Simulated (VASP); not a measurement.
# ScInTeSe (P1) in VASP: relaxation of cell and atoms with PBE

Aim: the relaxation of cell and atoms of ScInTeSe with PBE.

Program: VASP 6.6.1. These are calculated values, not measurements. Logs are shortened: lines on timing, memory, paths and dates and some standing lists are left out, and cuts for length are marked.

### Step 1. The structure

The typed cell holds 8 atoms: a = 4.160 Å, b = 4.024 Å, c = 15.965 Å, α = 91.28°, β = 89.75°, γ = 120.26°.

The cell was built by a generator and needn't be a form met in nature.

### Step 2. Relaxation of cell and atoms, PBE

Contents of INCAR:

```
PREC = Normal ; ENCUT = 520
EDIFF = 1E-5 ; ISMEAR = 0
SIGMA = 0.15 ; LREAL = Auto
LASPH = True ; NELM = 80
ALGO = Fast ; ISIF = 3
LWAVE = False ; LCHARG = False
GGA = PE ; IBRION = 2
NSW = 110 ; EDIFFG = -0.03
ISYM = 0 ; KPAR = 4
```

Contents of KPOINTS:

```
Automatic mesh
0
Gamma
  6 6 2
```

Contents of POSCAR:

```
ScInTeSe
1.0
    4.1596548900      0.0306158000      0.0092732000
   -2.0533133800      3.4603690100     -0.0452942200
    0.0361717000     -0.1831262500     15.9642030900
Sc In Te Se
2 2 2 2
Direct
    0.9750387800      0.9835182900      0.2647928600
    0.9708055500      0.9944543500      0.7243491300
    0.3130682600      0.6539804200      0.5126883200
    0.6061409800      0.2806686400      0.9914576500
    0.3695237800      0.6752798200      0.1626138900
    0.3373966500      0.6478357100      0.8412867400
    0.6877277500      0.3316862400      0.3567082700
    0.6841431500      0.3224725200      0.6464759200
```

Potentials or basis: VASP PAW PBE potentials, release 64 (Sc_sv, In_d, Te, Se).

Run with:

```sh
$ cat potpaw_PBE.64/Sc_sv/POTCAR potpaw_PBE.64/In_d/POTCAR potpaw_PBE.64/Te/POTCAR potpaw_PBE.64/Se/POTCAR > POTCAR
$ mpirun -np 4 vasp_std > vasp.out
```

OUTCAR:

```text
PREC = Normal
   ENCUT = 520
   EDIFF = 1E-5
   ISMEAR = 0
   LREAL = Auto
   LASPH = True
   NELM = 80
   ISIF = 3
   GGA = PE
   IBRION = 2
   NSW = 110
   EDIFFG = -0.03
   ISYM = 0

 ion  position               nearest neighbor table
   1  0.975  0.984  0.265-   7 2.67   5 2.71   7 2.73   7 2.94   5 2.95   5 2.97
   2  0.971  0.994  0.724-   8 2.53   8 2.63   8 2.86   6 2.91   6 2.96   6 3.17
   3  0.313  0.654  0.513-   8 3.12   8 3.13   8 3.31   7 3.34
   4  0.606  0.281  0.991-   6 3.22   6 3.32   5 3.50   5 3.51   6 3.57
   5  0.370  0.675  0.163-   1 2.71   1 2.95   1 2.97   4 3.50   4 3.51
   6  0.337  0.648  0.841-   2 2.91   2 2.96   2 3.17   4 3.22   4 3.32   4 3.57
   7  0.688  0.332  0.357-   1 2.67   1 2.73   1 2.94   3 3.34
   8  0.684  0.322  0.646-   2 2.53   2 2.63   2 2.86   3 3.12   3 3.13   3 3.31

IMPORTANT INFORMATION: All symmetrisations will be switched off!
NOSYMM: (Re-)initialisation of all symmetry stuff for point group C_1.

----------------------------------------------------------------------------------------

                                     Primitive cell

  volume of cell :     230.7591

  direct lattice vectors                    reciprocal lattice vectors
     4.159654890  0.030615800  0.009273200     0.239356669  0.142043663  0.001087056
    -2.053313380  3.460369010 -0.045294220    -0.002125398  0.287768623  0.003305825
     0.036171700 -0.183126250 15.964203090    -0.000145066  0.000733958  0.062648893

  length of vectors
     4.159777894  4.023965841 15.965294357     0.278332892  0.287795459  0.062653360

  position of ions in fractional coordinates (direct lattice)
     0.975038780  0.983518290  0.264792860
     0.970805550  0.994454350  0.724349130
     0.313068260  0.653980420  0.512688320
     0.606140980  0.280668640  0.991457650
     0.369523780  0.675279820  0.162613890
     0.337396650  0.647835710  0.841286740
     0.687727750  0.331686240  0.356708270
     0.684143150  0.322472520  0.646475920

  ion indices of the primitive-cell ions
   primitive index   ion index
                 1           1
                 2           2
                 3           3
                 4           4
                 5           5
                 6           6
                 7           7
                 8           8

----------------------------------------------------------------------------------------

 KPOINTS: Automatic mesh

Automatic generation of k-mesh.
 Grid dimensions read from file:
 generate k-points for:    6    6    2

 Generating k-lattice:

  Cartesian coordinates                     Fractional coordinates (reciprocal lattice)
     0.039892778  0.023673944  0.000181176     0.166666667 -0.000000000 -0.000000000
    -0.000354233  0.047961437  0.000550971    -0.000000000  0.166666667  0.000000000
    -0.000072533  0.000366979  0.031324447     0.000000000 -0.000000000  0.500000000

  Length of vectors
     0.046388815  0.047965910  0.031326680

  Shift w.r.t. Gamma in fractional coordinates (k-lattice)
     0.000000000  0.000000000  0.000000000

 Subroutine IBZKPT returns following result:
 ===========================================

 Found     40 irreducible k-points:

 Following reciprocal coordinates:
            Coordinates               Weight
  0.000000  0.000000  0.000000      1.000000
  0.166667 -0.000000  0.000000      2.000000
  0.333333  0.000000  0.000000      2.000000
  0.500000  0.000000 -0.000000      1.000000
  0.000000  0.166667 -0.000000      2.000000
  0.166667  0.166667 -0.000000      2.000000
[... 16 lines left out ...]
  0.333333  0.000000  0.500000      2.000000
  0.500000  0.000000  0.500000      1.000000
 [... further k-points ...]
   k-points           NKPTS =     40   k-points in BZ     NKDIM =     40   number of bands    NBANDS=     43
   number of dos      NEDOS =    301   number of ions     NIONS =      8
   total plane-waves  NPLWV =  51840
   dimension x,y,z NGX =    24 NGY =   24 NGZ =   90
   dimension x,y,z NGXF=    48 NGYF=   48 NGZF=  180
   ions per type =               2   2   2   2
   NGX,Y,Z   is equivalent  to a cutoff of   9.59,  9.92,  9.37 a.u.
   NGXF,Y,Z  is equivalent  to a cutoff of  19.18, 19.83, 18.74 a.u.
 SYSTEM =  unknown system
   PREC   = normal    normal or accurate (medium, high low for compatibility)
   ISTART =      0    job   : 0-new  1-cont  2-samecut
   ICHARG =      2    charge: 1-file 2-atom 10-const
   ISPIN  =      1    spin polarized calculation?
   LNONCOLLINEAR =      F non collinear calculations
   LSORBIT =      F    spin-orbit coupling
   LASPH  =      T    aspherical Exc in radial PAW
   ENCUT  =  520.0 eV  38.22 Ry    6.18 a.u.   7.73  7.48 29.68*2*pi/ulx,y,z
   NELM   =     80;   NELMIN=  2; NELMDL= -5     # of ELM steps
   EDIFF  = 0.1E-04   stopping-criterion for ELM
   LREAL  =      T    real-space projection
   EDIFFG = -.3E-01   stopping-criterion for IOM
   NSW    =    110    number of steps for IOM
   IBRION =      2    ionic relax: 0-MD 1-quasi-New 2-CG
   NFREE  =      1    steps in history (QN), initial steepest desc. (CG)
   ISIF   =      3    stress and relaxation
   ISYM   =      0    0-nonsym 1-usesym 2-fastsym
   POTIM  = 0.5000    time-step for ionic-motion
   TEBEG  =    0.0;   TEEND  =   0.0 temperature during run
   PSTRESS=    0.0 pullay stress
   NELECT =      72.0000    total number of electrons
   NUPDOWN=      -1.0000    fix difference up-down
   EMIN   =  10.00;   EMAX   =-10.00  energy-range for DOS
   EFERMI =   0.00;   METHOD = LEGACY
   ISMEAR =     0;   SIGMA  =   0.15  broadening in eV -4-tet -1-fermi 0-gaus
   EFERMI_NEDOS =   21; number of points for ismear=-14 and -15
   IALGO  =     68    algorithm
   IMIX   =      4    mixing-type and parameters
     AMIX     =   0.40;   BMIX     =  1.00
     AMIX_MAG =   1.60;   BMIX_MAG =  1.00
  volume/ion in A,a.u.               =      28.84       194.65
  Fermi-wavevector in a.u.,A,eV,Ry     =   1.110366  2.098287 16.774785  1.232912
  Thomas-Fermi vector in A             =   2.246916
   LORBIT       =      0    0 simple, 1 ext, 2 COOP (PROOUT), +10 PAW based schemes
   GGA     = PE    functional components
   LHFCALC =     F    Hartree Fock is set to
   AEXX    =    0.0000 exact exchange contribution
   IVDW    =     0    specifies the selected vdW correction
   LEPSILON=     F    determine dielectric tensor
   LRPA    =     F    only Hartree local field effects (RPA)
 conjugate gradient relaxation of ions
 non-spin polarized calculation
 RMM-DIIS sequential band-by-band and
 Gauss-broadening in eV      SIGMA  =   0.15
  energy-cutoff  :      520.00
  volume of cell :      230.76
 maximum number of plane-waves:      6246
   NGX = 15   NGY = 15   NGZ = 59

--------------------------------------- Ionic step        1  -------------------------------------------

 number of electron      71.9999991 magnetization

 Free energy of the ion-electron system (eV)
  ---------------------------------------------------
  ext. energy  EPLUGINS =         0.00000000
  ---------------------------------------------------
  free energy    TOTEN  =       -38.45923850 eV

  energy without entropy =      -38.45422307  energy(sigma->0) =      -38.45673078

------------------------ aborting loop because EDIFF is reached ----------------------------------------

  FORCE on cell =-STRESS in cart. coord.  units (eV):
  Direction    XX          YY          ZZ          XY          YZ          ZX
  --------------------------------------------------------------------------------------
  -------------------------------------------------------------------------------------
  Total        0.9455265      2.5758263      1.4797984     -0.7618384      1.6140700      1.3236828
  in kB        6.5648586     17.8841478     10.2743470     -5.2894987     11.2066041      9.1904252
  external PRESSURE =      11.5744511 kB  Pullay stress =       0.0000000 kB
[... 71 lines left out ...]
--------------------------------------- Ionic step        3  -------------------------------------------

 number of electron      72.0000007 magnetization

 E-fermi :   4.8319     XC(G=0):  -9.0949

 val. band max:        4.4354367491   @ k =   0.0000   0.0000   0.0000
 cond. band min:       4.8930862370   @ k =   0.0000   0.0000   0.0000
 fundamental gap:      0.4576494879
 Fermi energy:         4.8318829584

 k-point     1 :       0.0000    0.0000    0.0000
  band No.  band energies     occupation
      1     -46.0333      2.00000
      2     -45.6797      2.00000
      3     -24.6515      2.00000
      4     -24.6273      2.00000
      5     -24.6177      2.00000
      6     -24.2824      2.00000
[... 1093 lines left out ...]
     42       6.1617      0.00000
     43       6.5090      0.00000

 [... further k-points ...]

------------------------ aborting loop because EDIFF is reached ----------------------------------------

  FORCE on cell =-STRESS in cart. coord.  units (eV):
  Direction    XX          YY          ZZ          XY          YZ          ZX
  --------------------------------------------------------------------------------------
  -------------------------------------------------------------------------------------
  Total       -2.8750619     -1.5577578     -2.2799432     -0.0502338      0.1205847     -0.8141266
  in kB      -19.1974660    -10.4015162    -15.2237179     -0.3354231      0.8051727     -5.4361152
  external PRESSURE =     -14.9409000 kB  Pullay stress =       0.0000000 kB
[... 23 lines left out ...]
  FREE ENERGIE OF THE ION-ELECTRON SYSTEM (eV)
  ---------------------------------------------------
  free  energy   TOTEN  =       -38.7801295107 eV

  energy  without entropy=      -38.7752406036  energy(sigma->0) =      -38.77768506

[... ionic steps 4 to 24 ...]

--------------------------------------- Ionic step       25  -------------------------------------------

 number of electron      72.0000036 magnetization

------------------------ aborting loop because EDIFF is reached ----------------------------------------
[... 79 lines left out ...]
--------------------------------------- Ionic step       27  -------------------------------------------

 number of electron      72.0000035 magnetization

 Free energy of the ion-electron system (eV)
  ---------------------------------------------------
  ext. energy  EPLUGINS =         0.00000000
  ---------------------------------------------------
  free energy    TOTEN  =       -38.98799272 eV

  energy without entropy =      -38.98258277  energy(sigma->0) =      -38.98528775

 E-fermi :   5.4472     XC(G=0):  -9.3495

 val. band max:        4.8453651004   @ k =   0.1667  -0.0000   0.0000
 cond. band min:       5.5470151468   @ k =   0.3333   0.3333  -0.0000
 fundamental gap:      0.7016500464
 Fermi energy:         5.4472287036

 k-point     1 :       0.0000    0.0000    0.0000
  band No.  band energies     occupation
      1     -45.2885      2.00000
      2     -45.2868      2.00000
      3     -23.9047      2.00000
      4     -23.9024      2.00000
      5     -23.8841      2.00000
      6     -23.8834      2.00000
[... 1093 lines left out ...]
     42       6.8688      0.00000
     43       6.9662      0.00000

 [... further k-points ...]

------------------------ aborting loop because EDIFF is reached ----------------------------------------

  FORCE on cell =-STRESS in cart. coord.  units (eV):
  Direction    XX          YY          ZZ          XY          YZ          ZX
  --------------------------------------------------------------------------------------
  -------------------------------------------------------------------------------------
  Total       -0.0782766     -0.0950413     -0.1488761      0.0399729     -0.0329493      0.0309664
  in kB       -0.5521880     -0.6704513     -1.0502189      0.2819812     -0.2324348      0.2184464
  external PRESSURE =      -0.7576194 kB  Pullay stress =       0.0000000 kB
[... 23 lines left out ...]
  FREE ENERGIE OF THE ION-ELECTRON SYSTEM (eV)
  ---------------------------------------------------
  free  energy   TOTEN  =       -38.9879927240 eV

  energy  without entropy=      -38.9825827662  energy(sigma->0) =      -38.98528775

 reached required accuracy - stopping structural energy minimisation
```

Wall time 8.4 min (4 MPI ranks of Intel Xeon 6975P-C (Granite Rapids), shared host); peak memory 0.4 GiB.

Results:

* Free energy: -38.9880 eV
* Relaxed volume: 28.39 Å³/atom
* Relaxed cell: a = 4.067 Å, b = 4.074 Å, c = 15.829 Å, α = 90.07°, β = 90.01°, γ = 120.02°
* Space group after relaxing (to 0.05 Å): Cm (No. 8)
* Energy gained by relaxing: 66.1 meV/atom
* Ionic steps: 27
* Pressure after relaxing: -0.1 GPa
* Largest force after relaxing: 0.027 eV/Å
* Band gap on the k mesh: none (metal or under the smearing width)

Forces on the atoms (eV/Å):
```
Sc  -0.001 -0.004 -0.025
Sc   0.005  0.003 -0.019
In   0.000  0.010  0.004
In   0.002 -0.004  0.011
Te  -0.001 -0.004  0.027
Te   0.009  0.005 -0.009
Se  -0.015 -0.005  0.010
Se   0.001  0.000  0.001
```

The path:
```
step  energy change (eV)  largest force (eV/Å)  pressure (GPa)  volume (Å³)
   1              0.0000                1.7247            1.16       230.76
   2             -0.3020                0.6604           -1.03       237.74
   3             -0.3209                0.4773           -1.49       239.95
   4             -0.4213                0.3901           -0.25       231.58
   5             -0.4333                0.5687            0.63       226.92
   6             -0.4755                0.3829            0.48       226.55
   7             -0.4814                0.3412            0.35       226.38
   8             -0.4960                0.1354           -0.29       228.99
   9             -0.4961                0.1305           -0.31       229.23
  10             -0.5034                0.1214           -0.05       227.71
  11             -0.5048                0.1504            0.14       226.82
  12             -0.5116                0.1278            0.15       226.99
  13             -0.5202                0.0837           -0.04       227.52
  14             -0.5202                0.1082           -0.10       227.46
  15             -0.5203                0.0826            0.00       227.49
  16             -0.5238                0.0579           -0.11       227.62
  17             -0.5243                0.0580           -0.10       227.66
  18             -0.5246                0.0646           -0.16       227.73
  19             -0.5260                0.0421            0.17       226.07
  20             -0.5262                0.0664            0.13       226.40
  21             -0.5277                0.0386            0.13       226.52
  22             -0.5277                0.0517            0.09       226.55
  23             -0.5277                0.0587            0.09       226.54
  24             -0.5277                0.0524            0.10       226.55
  25             -0.5281                0.0330           -0.14       227.63
  26             -0.5283                0.0384           -0.07       227.27
  27             -0.5288                0.0273           -0.08       227.12
```

Final structure:
```cif
data_structure
_symmetry_space_group_name_H-M 'P 1'
_symmetry_Int_Tables_number 1
_cell_length_a 4.0671
_cell_length_b 4.0742
_cell_length_c 15.8295
_cell_angle_alpha 90.068
_cell_angle_beta 90.014
_cell_angle_gamma 120.015
_cell_volume 227.12
loop_
_atom_site_label
_atom_site_type_symbol
_atom_site_fract_x
_atom_site_fract_y
_atom_site_fract_z
_atom_site_occupancy
Sc1 Sc 0.99850 0.98964 0.26339 1
Sc2 Sc 0.98976 0.98427 0.73685 1
In1 In 0.33040 0.65583 0.49963 1
In2 In 0.65064 0.31327 0.00000 1
Te1 Te 0.32893 0.65393 0.15153 1
Te2 Te 0.32162 0.64998 0.84881 1
Se1 Se 0.66653 0.32447 0.35467 1
Se2 Se 0.65748 0.31851 0.64550 1
```

The run has no spin-orbit coupling, so splittings on Te are missing.

The «fundamental gap» in VASP's log is the distance between the sampled levels on either side of the Fermi energy, which even a metal has on a finite mesh.

A second look at the settings:

The output of the VASP run above holds a warning:

```
You have a (more or less) 'small supercell' and for smaller cells
it is recommended to use the reciprocal-space projection scheme!
The real-space optimization is not efficient for small cells and it
is also less accurate ...
Therefore, set LREAL=.FALSE. in the INCAR file.
```

LREAL = Auto evaluates the projectors on a real-space grid. That approximation is meant to save time in large cells, and LREAL = .FALSE. avoids its error.

The run was repeated with this line in the INCAR, and nothing else changed:

```
LREAL = .FALSE.
```

The warning no longer appears.

|  | first run | second run |
| --- | --- | --- |
| energy per atom, σ → 0 (eV) | -4.8732 | -4.8724 |
| relaxed volume per atom (Å³) | 28.39 | 28.34 |
| relaxed length of the first cell vector (Å) | 4.067 | 4.067 |
| relaxed length of the second cell vector (Å) | 4.074 | 4.068 |
| relaxed length of the third cell vector (Å) | 15.829 | 15.823 |

Here the values hardly move, which could only be known by checking.

Both runs used VASP 6.6.1, the later one in a build with local bug fixes. The second took 57 min on one core of an Intel Xeon 6975P-C, on a shared host.
